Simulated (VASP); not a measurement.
Input of a VASP 6.6.1 run:

The input INCAR:

```
  PREC = Accurate
  ENCUT = 500
  EDIFF = 1E-7
  ISMEAR = 1
  SIGMA = 0.1
  LREAL = F
  LASPH = T
  NELM = 120
  ALGO = Normal
  ISIF = 3
  LWAVE = F
  LCHARG = F
  GGA = PE
  IBRION = 2
  NSW = 80
  EDIFFG = -0.03
  GGA_COMPAT = F
  NELMIN = 4
```

Contents of KPOINTS:

```
regular mesh
0
Gamma
  4 4 4
```

POSCAR

```
TaI3
1.0
    5.6700000000      0.0000000000      0.0000000000
    0.0000000000      5.6700000000      0.0000000000
    0.0000000000      0.0000000000      5.6700000000
Ta I
1 3
Direct
    0.0000000000      0.0000000000      0.0000000000
    0.0000000000      0.5000000000      0.5000000000
    0.5000000000      0.0000000000      0.5000000000
    0.5000000000      0.5000000000      0.0000000000
```

Potentials or basis: VASP PAW PBE potentials, release 64 (Ta_pv, I).

Command:

```sh
$ cat potpaw_PBE.64/Ta_pv/POTCAR potpaw_PBE.64/I/POTCAR > POTCAR
$ mpirun -np 1 vasp_std > vasp.out
```

(1) What does it give for the space group after relaxing (to 0.1 Å)?

(2) What does it give for the relaxed volume?

(3) Predict the relaxed cell.

## Answers

(1) Pm-3m (No. 221).

(2) 28.84 Å³/atom.

(3) a = 4.868 Å, b = 4.868 Å, c = 4.868 Å, α = 90.00°, β = 90.00°, γ = 90.00°.

Caveat: the volume moved by over 15 % at a fixed basis, so the end points are rough; the highest band isn't always empty, so the run may have too few bands.

The PBE cell relaxation behind this (4 atoms in its input) took 5.4 min on one MPI rank of Intel Xeon 8481C. The host was shared, so the time is rough.

A second look at the settings:

The output of the VASP run above holds a warning:

```
Your highest band is occupied at some k-points! Unless you are
performing a calculation for an insulator or semiconductor, without
unoccupied bands, you have included TOO FEW BANDS!! Please increase
the parameter NBANDS in file INCAR to ensure that the highest band
is unoccupied at all k-points. It is always recommended to include
a few unoccupied bands to accelerate the convergence of
molecular-dynamics runs (even for insulators or semiconductors),
since the presence of unoccupied bands improves wavefunction
prediction and helps to suppress 'band-crossings'.
```

With 20 bands the highest one wasn't always empty. A run without an empty band can't tell whether further states should be occupied, and if they should, its results are off.

So the calculation was run again with this line in the INCAR, and nothing else changed:

```
NBANDS = 28
```

The warning no longer appears.

|  | first run | second run |
| --- | --- | --- |
| energy per atom, σ → 0 (eV) | -2.8518 | -2.8547 |
| relaxed volume per atom (Å³) | 28.84 | 28.80 |
| relaxed length of the first cell vector (Å) | 4.868 | 4.866 |

With the change the energy per atom falls by 0.0029 eV. As far as this setting goes, the second run's values are the better ones. But the second run ends far from its input cell, whose plane waves it kept, so it should be relaxed again from there. The other settings and the input cell are as before, and weren't tested.

Both runs used VASP 6.6.1, the later one in a build with local bug fixes that don't change this comparison. The second took 224 s on one core of an Intel Xeon Platinum 8375C, on a shared host.
